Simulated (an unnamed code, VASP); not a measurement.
# One calculation of Cs3Ti, two programs

Contents of INCAR:

```
PREC = Accurate ; ENCUT = 500
EDIFF = 1E-7 ; ISMEAR = 0
SIGMA = 0.1 ; LREAL = F
LASPH = T ; NELM = 120
ALGO = Normal ; ISIF = 3
LWAVE = F ; LCHARG = F
GGA = PE ; IBRION = 2
NSW = 90 ; EDIFFG = -0.04
GGA_COMPAT = F ; NELMIN = 4
```

The input KPOINTS:

```
Automatic mesh
0
Gamma
  4 4 4
```

Contents of POSCAR:

```
Cs3Ti
1.0
    5.2834263428      0.0000000000      0.0000000000
    0.0000000000      5.2834263428      0.0000000000
    0.0000000000      0.0000000000      5.2834263428
Cs Ti
3 1
Direct
    0.0000000000      0.5000000000      0.5000000000
    0.5000000000      0.0000000000      0.5000000000
    0.5000000000      0.5000000000      0.0000000000
    0.0000000000      0.0000000000      0.0000000000
```

Input for the unnamed code:

```yaml
crystal:
  lattice:
    - [5.2834263428, 0.0, 0.0]
    - [0.0, 5.2834263428, 0.0]
    - [0.0, 0.0, 5.2834263428]
  atoms:
    - { symbol: Cs, position: [0.0, 0.5, 0.5] }
    - { symbol: Cs, position: [0.5, 0.0, 0.5] }
    - { symbol: Cs, position: [0.5, 0.5, 0.0] }
    - { symbol: Ti, position: [0.0, 0.0, 0.0] }
basis:
  ecutwfc: 420
kpoints:
  mp_grid: { grid: [4, 4, 4] }
hamiltonian:
  xc: pbe
scf:
  occupations: { method: gaussian, width: 0.1 }
  lower_state_search: "off"
output:
  forces: true
  stress: true
  eigenvalues: true
relax:
  adjacent_minimum: "off"
  f_tol: 0.04
  max_steps: 70
  cell: { stress_tol: 0.4 }
```

Alike in both runs: task relaxation of cell and atoms; functional PBE; k mesh 4 × 4 × 4; occupations gaussian, width 0.1 eV; no spin polarisation.

|  | VASP | unnamed code |
| --- | --- | --- |
| version | VASP 6.6.1 | unnamed code |
| potentials or method | VASP PAW PBE potentials, release 64 (Cs_sv, Ti_sv), cutoff 500 eV | scalar-relativistic, plane waves, PAW |
| valence electrons in the cell | 39 | 39 |

The unnamed code gave:

```
gap on the k mesh at the Fermi level, each at its own relaxed structure (eV) : none
relaxed volume (Å³/atom)                                                     : 67.37
relaxed cell length with the largest relative difference (Å)                 : 6.459
```

Problem. Estimate VASP's values.

Solution. gap on the k mesh at the Fermi level, each at its own relaxed structure (eV): none; relaxed volume (Å³/atom): 66.15; relaxed cell length with the largest relative difference (Å): 6.420.

A gap of «none» marks a metal or a gap that the smearing closes.

Spin-orbit coupling is off throughout. Noted on VASP's run: the volume moved by over 15 %; too few bands were computed for a metal, which may touch its energy and stress.

Run times:

- unnamed code: 59 s of wall time on 1 thread of an Arm Neoverse N1, started by `dft run input.yaml --threads 1 --pin off --max-ram 2560MiB --backend cpu --events-out ev --progress --plain --runs-dir out`.

Each run was timed once on a host shared with other jobs, which can slow it. The unnamed code's time covers its whole relaxation, of 9 steps. The unnamed code was a development build.

A second look at the settings:

The output of the VASP run above holds a warning:

```
Your highest band is occupied at some k-points! Unless you are
performing a calculation for an insulator or semiconductor, without
unoccupied bands, you have included TOO FEW BANDS!! Please increase
the parameter NBANDS in file INCAR to ensure that the highest band
is unoccupied at all k-points. It is always recommended to include
a few unoccupied bands to accelerate the convergence of
molecular-dynamics runs (even for insulators or semiconductors),
since the presence of unoccupied bands improves wavefunction
prediction and helps to suppress 'band-crossings'.
```

With 23 bands the highest one wasn't always empty. A run without an empty band can't tell whether further states should be occupied, and if they should, its results are off.

So the calculation was run again with this line in the INCAR, all else as before:

```
NBANDS = 33
```

The warning no longer appears.

|  | first run | second run |
| --- | --- | --- |
| relaxed volume per atom (Å³) | 66.15 | 66.22 |
| relaxed length of the first cell vector (Å) | 6.420 | 6.422 |

Here the values hardly move, which could only be known by checking.

Both runs used VASP 6.6.1, the later one in a build with local bug fixes.
